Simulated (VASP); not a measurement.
# Dynamics of NbP at finite temperature, part 2 of 5

Aim: follow NbP in time and read averages from the run. The start is a computed cell from the Materials Project.

VASP 6.6.1; PBE; plane waves and PAW (Nb_pv, P).

So far. Step 2 (Relax the host): The run ended after 4 ionic steps, 0.000 eV below its first step, once forces and stress met EDIFFG = -0.02.

### Step 3. Molecular dynamics, ensemble langevin, n steps 90

System of this step: NbP. It takes space group I4_1md (No. 109, tetragonal). Conventional cell: a = 3.354 Å, b = 3.354 Å, c = 11.465 Å, α = 90.00°, β = 90.00°, γ = 90.00°. Nearest to Nb lie 6 P at 2.55 Å. P has 6 Nb at 2.55 Å nearest. Farther neighbours are not listed.

Few k-points, a looser threshold and, at fixed cell, a modest cutoff make many steps affordable, at some cost in the accuracy of forces and more in that of pressure. The electronic smearing is set to the highest ionic temperature of the stage, and to no less than 300 K.

The input, INCAR:

```
SYSTEM = NbP
PREC = Normal
ENCUT = 220
EDIFF = 1E-04
NELM = 120
ISMEAR = -1
SIGMA = 0.1379
LREAL = Auto
ALGO = VeryFast
GGA = PE
NBANDS = 152
LASPH = .TRUE.
LWAVE = .FALSE.
LCHARG = .FALSE.
KPAR = 4
IBRION = 0
NSW = 90
POTIM = 2
TEBEG = 1600
TEEND = 1600
ISYM = 0
ISIF = 2
NELMIN = 4
MAXMIX = 40
NBLOCK = 1
RANDOM_SEED = 158116 0 0
NWRITE = 1
MDALGO = 3
LANGEVIN_GAMMA = 10 10
```

The input, POSCAR:

```
NbP
1.0
    5.0305026219     -1.6768342073     -5.7322501942
   -1.6768342073      5.0305026219     -5.7322501942
   -3.3536684146     -3.3536684146     34.3935011652
Nb P
16 16
Direct
    0.6250018477      0.3750018477      0.2500018477
    0.1250018477      0.8750018477      0.2500018477
    0.1250018477      0.3750018477      0.5000018477
    0.6250018477      0.8750018477      0.5000018477
    0.6250018477      0.3750018477      0.7500018477
    0.1250018477      0.8750018477      0.7500018477
    0.1250018477      0.3750018477      0.0000018477
    0.6250018477      0.8750018477      0.0000018477
    0.2500018477      0.2500018477      0.2500018477
    0.7500018477      0.7500018477      0.2500018477
    0.7500018477      0.2500018477      0.5000018477
    0.2500018477      0.7500018477      0.5000018477
    0.2500018477      0.2500018477      0.7500018477
    0.7500018477      0.7500018477      0.7500018477
    0.7500018477      0.2500018477      0.0000018477
    0.2500018477      0.7500018477      0.0000018477
    0.4163124373      0.6663124373      0.2913124373
    0.9163124373      0.1663124373      0.2913124373
    0.9163124373      0.6663124373      0.5413124373
    0.4163124373      0.1663124373      0.5413124373
    0.4163124373      0.6663124373      0.7913124373
    0.9163124373      0.1663124373      0.7913124373
    0.9163124373      0.6663124373      0.0413124373
    0.4163124373      0.1663124373      0.0413124373
    0.0413124373      0.0413124373      0.0413124373
    0.5413124373      0.5413124373      0.0413124373
    0.5413124373      0.0413124373      0.2913124373
    0.0413124373      0.5413124373      0.2913124373
    0.0413124373      0.0413124373      0.5413124373
    0.5413124373      0.5413124373      0.5413124373
    0.5413124373      0.0413124373      0.7913124373
    0.0413124373      0.5413124373      0.7913124373
```

The input, KPOINTS:

```
Automatic mesh
0
Gamma
2 2 2
0 0 0
```

PAW data sets: Nb_pv and P (PBE family, release 64).

Started as:

```console
$ mpirun -np 4 vasp_std
```

The log of the run:

```text
[banner, memory and clock lines left out]
running    4 mpi-ranks, on    1 nodes
 distrk:  each k-point on    1 cores,    4 groups
 distr:  one band on    1 cores,    1 groups

 POSCAR found type information on POSCAR NbP
 POSCAR found :  2 types and      32 ions
 LDA part: xc-table for (Slater+PW92), standard interpolation
 POSCAR, INCAR and KPOINTS ok, starting setup
 FFT: planning ... GRIDC
 FFT: planning ... GRID_SOFT
 FFT: planning ... GRID
 WAVECAR not read
 prediction of wavefunctions initialized - no I/O
 entering main loop
       N       E                     dE             d eps       ncg     rms          rms(c)
RMM:   1     0.449578084901E+02    0.44958E+02   -0.88669E+04  1216   0.862E+02
RMM:   2    -0.358616372385E+03   -0.40357E+03   -0.21716E+04  1216   0.359E+02
RMM:   3    -0.533620066315E+02    0.30525E+03   -0.32749E+03  1216   0.296E+02
RMM:   4    -0.155246859346E+03   -0.10188E+03   -0.10837E+03  1216   0.112E+02
RMM:   5    -0.208633747636E+03   -0.53387E+02   -0.50713E+02  1216   0.836E+01
RMM:   6    -0.239872317777E+03   -0.31239E+02   -0.30670E+02  1216   0.516E+01
RMM:   7    -0.259038303197E+03   -0.19166E+02   -0.18409E+02  1216   0.452E+01
RMM:   8    -0.271410041283E+03   -0.12372E+02   -0.12190E+02  1216   0.292E+01
RMM:   9    -0.291081802851E+03   -0.19672E+02   -0.19368E+02  3258   0.273E+01
RMM:  10    -0.296355107657E+03   -0.52733E+01   -0.52950E+01  3281   0.768E+00
RMM:  11    -0.297597457571E+03   -0.12423E+01   -0.11373E+01  3596   0.339E+00
RMM:  12    -0.297984431341E+03   -0.38697E+00   -0.35989E+00  2969   0.147E+00    0.104E+02
RMM:  13    -0.277781267920E+03    0.20203E+02   -0.83363E+01  4148   0.208E+01    0.394E+01
RMM:  14    -0.279269098788E+03   -0.14878E+01   -0.30675E+01  3617   0.881E+00    0.139E+01
RMM:  15    -0.278572615922E+03    0.69648E+00   -0.47822E+00  3479   0.529E+00    0.811E+00
RMM:  16    -0.278676011415E+03   -0.10340E+00   -0.99297E-01  2961   0.203E+00    0.142E+00
RMM:  17    -0.278681667876E+03   -0.56565E-02   -0.37199E-01  3082   0.986E-01    0.169E+00
RMM:  18    -0.278685148053E+03   -0.34802E-02   -0.27528E-01  3186   0.771E-01    0.439E-01
RMM:  19    -0.278696804663E+03   -0.11657E-01   -0.11375E-01  3363   0.349E-01    0.157E-01
RMM:  20    -0.278703895367E+03   -0.70907E-02   -0.68862E-02  2976   0.179E-01    0.107E-01
RMM:  21    -0.278708297248E+03   -0.44019E-02   -0.42427E-02  2287   0.116E-01    0.121E-01
RMM:  22    -0.278711288628E+03   -0.29914E-02   -0.28780E-02  2022   0.822E-02    0.736E-02
RMM:  23    -0.278713258628E+03   -0.19700E-02   -0.18910E-02  1938   0.629E-02    0.371E-02
RMM:  24    -0.278714609978E+03   -0.13513E-02   -0.13055E-02  1727   0.458E-02    0.146E-02
RMM:  25    -0.278715509633E+03   -0.89966E-03   -0.87088E-03  1400   0.365E-02    0.130E-02
RMM:  26    -0.278716163957E+03   -0.65432E-03   -0.62687E-03  1169   0.285E-02    0.151E-02
RMM:  27    -0.278716627143E+03   -0.46319E-03   -0.44195E-03  1114   0.241E-02    0.109E-02
RMM:  28    -0.278716970704E+03   -0.34356E-03   -0.32322E-03  1030   0.198E-02    0.114E-02
RMM:  29    -0.278717212139E+03   -0.24143E-03   -0.22990E-03  1001   0.172E-02    0.860E-03
RMM:  30    -0.278717372367E+03   -0.16023E-03   -0.15454E-03   862   0.148E-02    0.930E-03
RMM:  31    -0.278717490483E+03   -0.11812E-03   -0.11505E-03   800   0.133E-02    0.954E-03
RMM:  32    -0.278717576312E+03   -0.85829E-04   -0.83253E-04   733   0.120E-02
      1 T=  1591. E= -.27213840E+03 F= -.27871758E+03 E0= -.27839229E+03  EK= 0.65792E+01 SP= 0.00E+00 SK= 0.00E+00
 bond charge predicted
       N       E                     dE             d eps       ncg     rms          rms(c)
RMM:   1    -0.278395500685E+03    0.32199E+00   -0.13086E+01  2432   0.103E+01    0.337E+00
RMM:   2    -0.278610952559E+03   -0.21545E+00   -0.23923E+00  3147   0.532E+00    0.121E+00
RMM:   3    -0.278636909815E+03   -0.25957E-01   -0.36665E-01  3226   0.179E+00    0.101E+00
RMM:   4    -0.278644226131E+03   -0.73163E-02   -0.13769E-01  3584   0.111E+00    0.723E-01
RMM:   5    -0.278642798527E+03    0.14276E-02   -0.16120E-02  3128   0.271E-01    0.515E-01
RMM:   6    -0.278643550989E+03   -0.75246E-03   -0.10056E-02  3240   0.181E-01    0.493E-01
RMM:   7    -0.278643850808E+03   -0.29982E-03   -0.28613E-03  2822   0.102E-01    0.503E-01
RMM:   8    -0.278643923908E+03   -0.73100E-04   -0.12685E-03  2165   0.570E-02    0.505E-01
RMM:   9    -0.278643813181E+03    0.11073E-03   -0.60897E-04  1777   0.459E-02    0.474E-01
RMM:  10    -0.278643541951E+03    0.27123E-03   -0.77720E-04  2190   0.562E-02    0.415E-01
RMM:  11    -0.278643546664E+03   -0.47132E-05   -0.72891E-04  2138   0.464E-02
      2 T=  1634. E= -.27188369E+03 F= -.27864355E+03 E0= -.27831853E+03  EK= 0.67599E+01 SP= 0.00E+00 SK= 0.00E+00
[... from here on, the cycles between the ionic steps are left out ...]
      3 T=  1619. E= -.27171958E+03 F= -.27841666E+03 E0= -.27809207E+03  EK= 0.66971E+01 SP= 0.00E+00 SK= 0.00E+00
      4 T=  1516. E= -.27179010E+03 F= -.27805991E+03 E0= -.27773469E+03  EK= 0.62698E+01 SP= 0.00E+00 SK= 0.00E+00
      5 T=  1375. E= -.27190852E+03 F= -.27759683E+03 E0= -.27726928E+03  EK= 0.56883E+01 SP= 0.00E+00 SK= 0.00E+00
      6 T=  1208. E= -.27206920E+03 F= -.27706695E+03 E0= -.27673691E+03  EK= 0.49977E+01 SP= 0.00E+00 SK= 0.00E+00
      7 T=  1071. E= -.27210433E+03 F= -.27653277E+03 E0= -.27620004E+03  EK= 0.44284E+01 SP= 0.00E+00 SK= 0.00E+00
      8 T=   962. E= -.27202014E+03 F= -.27599766E+03 E0= -.27566164E+03  EK= 0.39775E+01 SP= 0.00E+00 SK= 0.00E+00
      9 T=   894. E= -.27180812E+03 F= -.27550729E+03 E0= -.27516810E+03  EK= 0.36992E+01 SP= 0.00E+00 SK= 0.00E+00
     10 T=   809. E= -.27172939E+03 F= -.27507511E+03 E0= -.27473306E+03  EK= 0.33457E+01 SP= 0.00E+00 SK= 0.00E+00
     11 T=   752. E= -.27162458E+03 F= -.27473343E+03 E0= -.27438914E+03  EK= 0.31088E+01 SP= 0.00E+00 SK= 0.00E+00
     12 T=   765. E= -.27133664E+03 F= -.27450158E+03 E0= -.27415547E+03  EK= 0.31649E+01 SP= 0.00E+00 SK= 0.00E+00
     13 T=   794. E= -.27108772E+03 F= -.27437035E+03 E0= -.27402309E+03  EK= 0.32826E+01 SP= 0.00E+00 SK= 0.00E+00
     14 T=   820. E= -.27089661E+03 F= -.27428754E+03 E0= -.27393974E+03  EK= 0.33909E+01 SP= 0.00E+00 SK= 0.00E+00
     15 T=   832. E= -.27080589E+03 F= -.27424726E+03 E0= -.27389899E+03  EK= 0.34414E+01 SP= 0.00E+00 SK= 0.00E+00
     16 T=   834. E= -.27077289E+03 F= -.27422422E+03 E0= -.27387535E+03  EK= 0.34513E+01 SP= 0.00E+00 SK= 0.00E+00
     17 T=   814. E= -.27082689E+03 F= -.27419477E+03 E0= -.27384504E+03  EK= 0.33679E+01 SP= 0.00E+00 SK= 0.00E+00
     18 T=   809. E= -.27082541E+03 F= -.27417206E+03 E0= -.27382099E+03  EK= 0.33466E+01 SP= 0.00E+00 SK= 0.00E+00
[...]
26 T=   930. E= -.26991828E+03 F= -.27376667E+03 E0= -.27340772E+03  EK= 0.38484E+01 SP= 0.00E+00 SK= 0.00E+00
     27 T=   876. E= -.27005420E+03 F= -.27367687E+03 E0= -.27331699E+03  EK= 0.36227E+01 SP= 0.00E+00 SK= 0.00E+00
     28 T=   815. E= -.27020981E+03 F= -.27358095E+03 E0= -.27321987E+03  EK= 0.33711E+01 SP= 0.00E+00 SK= 0.00E+00
     29 T=   815. E= -.27013318E+03 F= -.27350249E+03 E0= -.27314042E+03  EK= 0.33693E+01 SP= 0.00E+00 SK= 0.00E+00
     30 T=   841. E= -.26998427E+03 F= -.27346233E+03 E0= -.27309947E+03  EK= 0.34781E+01 SP= 0.00E+00 SK= 0.00E+00
     31 T=   886. E= -.26978645E+03 F= -.27345159E+03 E0= -.27308759E+03  EK= 0.36651E+01 SP= 0.00E+00 SK= 0.00E+00
     32 T=   913. E= -.26963513E+03 F= -.27341001E+03 E0= -.27304480E+03  EK= 0.37749E+01 SP= 0.00E+00 SK= 0.00E+00
     33 T=   903. E= -.26971114E+03 F= -.27344519E+03 E0= -.27307921E+03  EK= 0.37340E+01 SP= 0.00E+00 SK= 0.00E+00
     34 T=   933. E= -.26963584E+03 F= -.27349331E+03 E0= -.27312683E+03  EK= 0.38575E+01 SP= 0.00E+00 SK= 0.00E+00
     35 T=   969. E= -.26959212E+03 F= -.27360094E+03 E0= -.27323389E+03  EK= 0.40088E+01 SP= 0.00E+00 SK= 0.00E+00
     36 T=  1027. E= -.26948055E+03 F= -.27372942E+03 E0= -.27336189E+03  EK= 0.42489E+01 SP= 0.00E+00 SK= 0.00E+00
     37 T=  1108. E= -.26930992E+03 F= -.27389314E+03 E0= -.27352592E+03  EK= 0.45832E+01 SP= 0.00E+00 SK= 0.00E+00
     38 T=  1180. E= -.26919316E+03 F= -.27407258E+03 E0= -.27370634E+03  EK= 0.48794E+01 SP= 0.00E+00 SK= 0.00E+00
     39 T=  1189. E= -.26932175E+03 F= -.27423858E+03 E0= -.27387302E+03  EK= 0.49168E+01 SP= 0.00E+00 SK= 0.00E+00
     40 T=  1198. E= -.26944336E+03 F= -.27439945E+03 E0= -.27403460E+03  EK= 0.49561E+01 SP= 0.00E+00 SK= 0.00E+00
     41 T=  1259. E= -.26933483E+03 F= -.27454217E+03 E0= -.27417816E+03  EK= 0.52073E+01 SP= 0.00E+00 SK= 0.00E+00
     42 T=  1306. E= -.26924416E+03 F= -.27464620E+03 E0= -.27428302E+03  EK= 0.54020E+01 SP= 0.00E+00 SK= 0.00E+00
     43 T=  1324. E= -.26922509E+03 F= -.27470246E+03 E0= -.27433965E+03  EK= 0.54774E+01 SP= 0.00E+00 SK= 0.00E+00
     44 T=  1399. E= -.26895142E+03 F= -.27473754E+03 E0= -.27437563E+03  EK= 0.57861E+01 SP= 0.00E+00 SK= 0.00E+00
     45 T=  1437. E= -.26879981E+03 F= -.27474275E+03 E0= -.27438153E+03  EK= 0.59429E+01 SP= 0.00E+00 SK= 0.00E+00
     46 T=  1353. E= -.26905146E+03 F= -.27464991E+03 E0= -.27428910E+03  EK= 0.55985E+01 SP= 0.00E+00 SK= 0.00E+00
     47 T=  1303. E= -.26913633E+03 F= -.27452395E+03 E0= -.27416297E+03  EK= 0.53876E+01 SP= 0.00E+00 SK= 0.00E+00
     48 T=  1258. E= -.26920622E+03 F= -.27440773E+03 E0= -.27404676E+03  EK= 0.52015E+01 SP= 0.00E+00 SK= 0.00E+00
     49 T=  1262. E= -.26910324E+03 F= -.27432253E+03 E0= -.27396221E+03  EK= 0.52193E+01 SP= 0.00E+00 SK= 0.00E+00
     50 T=  1289. E= -.26889525E+03 F= -.27422754E+03 E0= -.27386892E+03  EK= 0.53323E+01 SP= 0.00E+00 SK= 0.00E+00
     51 T=  1274. E= -.26887066E+03 F= -.27413876E+03 E0= -.27378165E+03  EK= 0.52681E+01 SP= 0.00E+00 SK= 0.00E+00
     52 T=  1329. E= -.26862005E+03 F= -.27411741E+03 E0= -.27376232E+03  EK= 0.54974E+01 SP= 0.00E+00 SK= 0.00E+00
     53 T=  1436. E= -.26819886E+03 F= -.27413807E+03 E0= -.27378482E+03  EK= 0.59392E+01 SP= 0.00E+00 SK= 0.00E+00
     54 T=  1469. E= -.26808802E+03 F= -.27416586E+03 E0= -.27381390E+03  EK= 0.60778E+01 SP= 0.00E+00 SK= 0.00E+00
     55 T=  1444. E= -.26820822E+03 F= -.27418171E+03 E0= -.27383100E+03  EK= 0.59735E+01 SP= 0.00E+00 SK= 0.00E+00
     56 T=  1403. E= -.26833985E+03 F= -.27414152E+03 E0= -.27379168E+03  EK= 0.58017E+01 SP= 0.00E+00 SK= 0.00E+00
     57 T=  1453. E= -.26814079E+03 F= -.27414969E+03 E0= -.27380115E+03  EK= 0.60089E+01 SP= 0.00E+00 SK= 0.00E+00
     58 T=  1527. E= -.26787433E+03 F= -.27418991E+03 E0= -.27384272E+03  EK= 0.63156E+01 SP= 0.00E+00 SK= 0.00E+00
     59 T=  1492. E= -.26802729E+03 F= -.27419999E+03 E0= -.27385334E+03  EK= 0.61727E+01 SP= 0.00E+00 SK= 0.00E+00
     60 T=  1437. E= -.26819280E+03 F= -.27413683E+03 E0= -.27379000E+03  EK= 0.59440E+01 SP= 0.00E+00 SK= 0.00E+00
     61 T=  1397. E= -.26832332E+03 F= -.27410383E+03 E0= -.27375632E+03  EK= 0.57805E+01 SP= 0.00E+00 SK= 0.00E+00
     62 T=  1399. E= -.26826112E+03 F= -.27404805E+03 E0= -.27369973E+03  EK= 0.57869E+01 SP= 0.00E+00 SK= 0.00E+00
     63 T=  1364. E= -.26830259E+03 F= -.27394594E+03 E0= -.27359635E+03  EK= 0.56433E+01 SP= 0.00E+00 SK= 0.00E+00
     64 T=  1259. E= -.26866677E+03 F= -.27387404E+03 E0= -.27352347E+03  EK= 0.52073E+01 SP= 0.00E+00 SK= 0.00E+00
     65 T=  1209. E= -.26879816E+03 F= -.27379747E+03 E0= -.27344616E+03  EK= 0.49993E+01 SP= 0.00E+00 SK= 0.00E+00
     66 T=  1194. E= -.26880330E+03 F= -.27374231E+03 E0= -.27339052E+03  EK= 0.49390E+01 SP= 0.00E+00 SK= 0.00E+00
     67 T=  1194. E= -.26874039E+03 F= -.27367785E+03 E0= -.27332546E+03  EK= 0.49375E+01 SP= 0.00E+00 SK= 0.00E+00
     68 T=  1244. E= -.26846869E+03 F= -.27361478E+03 E0= -.27326184E+03  EK= 0.51461E+01 SP= 0.00E+00 SK= 0.00E+00
     69 T=  1248. E= -.26837215E+03 F= -.27353621E+03 E0= -.27318228E+03  EK= 0.51641E+01 SP= 0.00E+00 SK= 0.00E+00
     70 T=  1246. E= -.26829559E+03 F= -.27344776E+03 E0= -.27309289E+03  EK= 0.51522E+01 SP= 0.00E+00 SK= 0.00E+00
     71 T=  1242. E= -.26818232E+03 F= -.27331811E+03 E0= -.27296171E+03  EK= 0.51358E+01 SP= 0.00E+00 SK= 0.00E+00
     72 T=  1239. E= -.26807233E+03 F= -.27319687E+03 E0= -.27283874E+03  EK= 0.51245E+01 SP= 0.00E+00 SK= 0.00E+00
     73 T=  1281. E= -.26775783E+03 F= -.27305595E+03 E0= -.27269608E+03  EK= 0.52981E+01 SP= 0.00E+00 SK= 0.00E+00
     74 T=  1331. E= -.26738793E+03 F= -.27289136E+03 E0= -.27252947E+03  EK= 0.55034E+01 SP= 0.00E+00 SK= 0.00E+00
     75 T=  1370. E= -.26708844E+03 F= -.27275714E+03 E0= -.27239329E+03  EK= 0.56687E+01 SP= 0.00E+00 SK= 0.00E+00
     76 T=  1383. E= -.26693438E+03 F= -.27265521E+03 E0= -.27228987E+03  EK= 0.57208E+01 SP= 0.00E+00 SK= 0.00E+00
     77 T=  1409. E= -.26675003E+03 F= -.27257689E+03 E0= -.27221042E+03  EK= 0.58269E+01 SP= 0.00E+00 SK= 0.00E+00
     78 T=  1467. E= -.26648932E+03 F= -.27255610E+03 E0= -.27218868E+03  EK= 0.60668E+01 SP= 0.00E+00 SK= 0.00E+00
     79 T=  1505. E= -.26629388E+03 F= -.27251774E+03 E0= -.27214896E+03  EK= 0.62239E+01 SP= 0.00E+00 SK= 0.00E+00
     80 T=  1530. E= -.26617966E+03 F= -.27251032E+03 E0= -.27214008E+03  EK= 0.63307E+01 SP= 0.00E+00 SK= 0.00E+00
     81 T=  1513. E= -.26627251E+03 F= -.27253055E+03 E0= -.27215913E+03  EK= 0.62580E+01 SP= 0.00E+00 SK= 0.00E+00
     82 T=  1434. E= -.26664460E+03 F= -.27257791E+03 E0= -.27220473E+03  EK= 0.59333E+01 SP= 0.00E+00 SK= 0.00E+00
     83 T=  1408. E= -.26678295E+03 F= -.27260577E+03 E0= -.27223050E+03  EK= 0.58228E+01 SP= 0.00E+00 SK= 0.00E+00
     84 T=  1404. E= -.26679905E+03 F= -.27260765E+03 E0= -.27222969E+03  EK= 0.58086E+01 SP= 0.00E+00 SK= 0.00E+00
     85 T=  1409. E= -.26679509E+03 F= -.27262526E+03 E0= -.27224491E+03  EK= 0.58302E+01 SP= 0.00E+00 SK= 0.00E+00
     86 T=  1409. E= -.26681498E+03 F= -.27264207E+03 E0= -.27225943E+03  EK= 0.58271E+01 SP= 0.00E+00 SK= 0.00E+00
     87 T=  1462. E= -.26665298E+03 F= -.27269943E+03 E0= -.27231569E+03  EK= 0.60464E+01 SP= 0.00E+00 SK= 0.00E+00
     88 T=  1526. E= -.26641356E+03 F= -.27272369E+03 E0= -.27233943E+03  EK= 0.63101E+01 SP= 0.00E+00 SK= 0.00E+00
     89 T=  1489. E= -.26652609E+03 F= -.27268321E+03 E0= -.27229858E+03  EK= 0.61571E+01 SP= 0.00E+00 SK= 0.00E+00
 bond charge predicted
 prediction of wavefunctions
       N       E                     dE             d eps       ncg     rms          rms(c)
RMM:   1    -0.272653319988E+03    0.29941E-01   -0.87393E-01  2432   0.272E+00    0.851E-01
RMM:   2    -0.272667229234E+03   -0.13909E-01   -0.15211E-01  3128   0.138E+00    0.298E-01
RMM:   3    -0.272669077340E+03   -0.18481E-02   -0.27667E-02  3279   0.480E-01    0.166E-01
RMM:   4    -0.272669771546E+03   -0.69421E-03   -0.10027E-02  3515   0.296E-01    0.147E-01
RMM:   5    -0.272669689967E+03    0.81580E-04   -0.94388E-04  2440   0.723E-02
     90 T=  1496. E= -.26648245E+03 F= -.27266969E+03 E0= -.27228507E+03  EK= 0.61872E+01 SP= 0.00E+00 SK= 0.00E+00
 bond charge predicted
 prediction of wavefunctions
 wavefunctions rotated
```

The job ended after 52 min (4 MPI ranks of Intel Xeon 6975P-C (Granite Rapids), shared host; peak memory 2.5 GiB).

### A check: the k mesh of a metal's dynamics

The dynamics in step 3 has a 2×2×2 mesh on 32 atoms. A supercell needs fewer k points than a small cell, but a metal's forces depend on its Fermi surface, which so few points may not resolve. VASP doesn't warn of that. Single points on the positions of the run's POSCAR and of its CONTCAR, with a tighter EDIFF, measure it:

| k mesh | r.m.s. force error at CONTCAR (meV/Å) | energy at CONTCAR less that at POSCAR (meV/atom) | wall time |
| --- | --- | --- | --- |
| 2×2×2 | 19.1 | 189.0 | 5.5 min on 4 ranks, 2 runs |
| 3×3×3 | 4.3 | 189.3 | 11 min on 4 ranks, 2 runs |
| 4×4×4 | 0.7 | 189.7 | 16 min on 8 ranks, 2 runs |
| 5×5×5 | 0.2 | 189.7 | 28 min on 8 ranks, 2 runs |
| 6×6×6 | reference | 189.7 | 30 min on 16 ranks, 2 runs |

On the first mesh the force components are off by 19 meV/Å (1.3 % of the r.m.s. force), and the energy difference by 0.7 meV/atom. On 4×4×4 those errors are 0.73 meV/Å (0.05 % of the r.m.s. force) and 0.0 meV/atom.

Below, "first run" is the dynamics in step 3. The rerun repeats the dynamics from the same start on the 4×4×4 mesh. Changes from the first run's INCAR to the rerun's:

```diff
-KPAR = 4
+KPAR = 32
```

The rerun's KPOINTS:

```
Automatic mesh
0
Gamma
4 4 4
0 0 0
```

KPAR sets how the ranks divide the work, and VASP may round the number of bands up to suit it. The runs side by side (means are over each run's second half):

| run | k mesh | mean temperature (K) | mean potential energy above the first step (meV/atom) | r.m.s. displacement at the end, less the common drift (Å) | wall time |
| --- | --- | --- | --- | --- | --- |
| first run | 2×2×2 | 1373 | 164.2 | 0.18 | 52 min on 4 ranks |
| the same again | 2×2×2 | 1373 | 164.2 | 0.18 | 38 min on 16 ranks |
| rerun | 4×4×4 | 1375 | 164.6 | 0.18 | 84 min on 32 ranks |

The first run was on 4 MPI ranks of Intel Xeon 6975P-C (Granite Rapids), shared host. The later ones used another build of VASP 6.6.1, on AMD EPYC (Zen 3, Zen 4 and Zen 5) in virtual machines on shared hosts, so their times compare only roughly.

The mean temperature goes from 1373 to 1375 K, the mean potential energy above the first step goes from 164.2 to 164.6 meV/atom and the r.m.s. displacement at the end, less the common drift stays at 0.18 Å. Values from runs this short scatter by chance, so the single points are the cleaner test. By them the first mesh's error is small beside the scatter of so short a run. Later steps weren't repeated from the new trajectory.

(Part 2 of 5 ends here.)

[Lines on the potential files, build, host, timing and source positions are cut from VASP's logs without a mark.]

[Logs are printed without paths, hosts, clocks, repeated set-up lines and the standing remarks that a program may print on its own settings, such as how far it seeks lower states.]

[Hosts, paths, dates, database ids (printed as entryN), source tags and the programs' standing remarks are cut or masked in the printed files.]

[Runs that stopped without an error message from VASP are left out.]
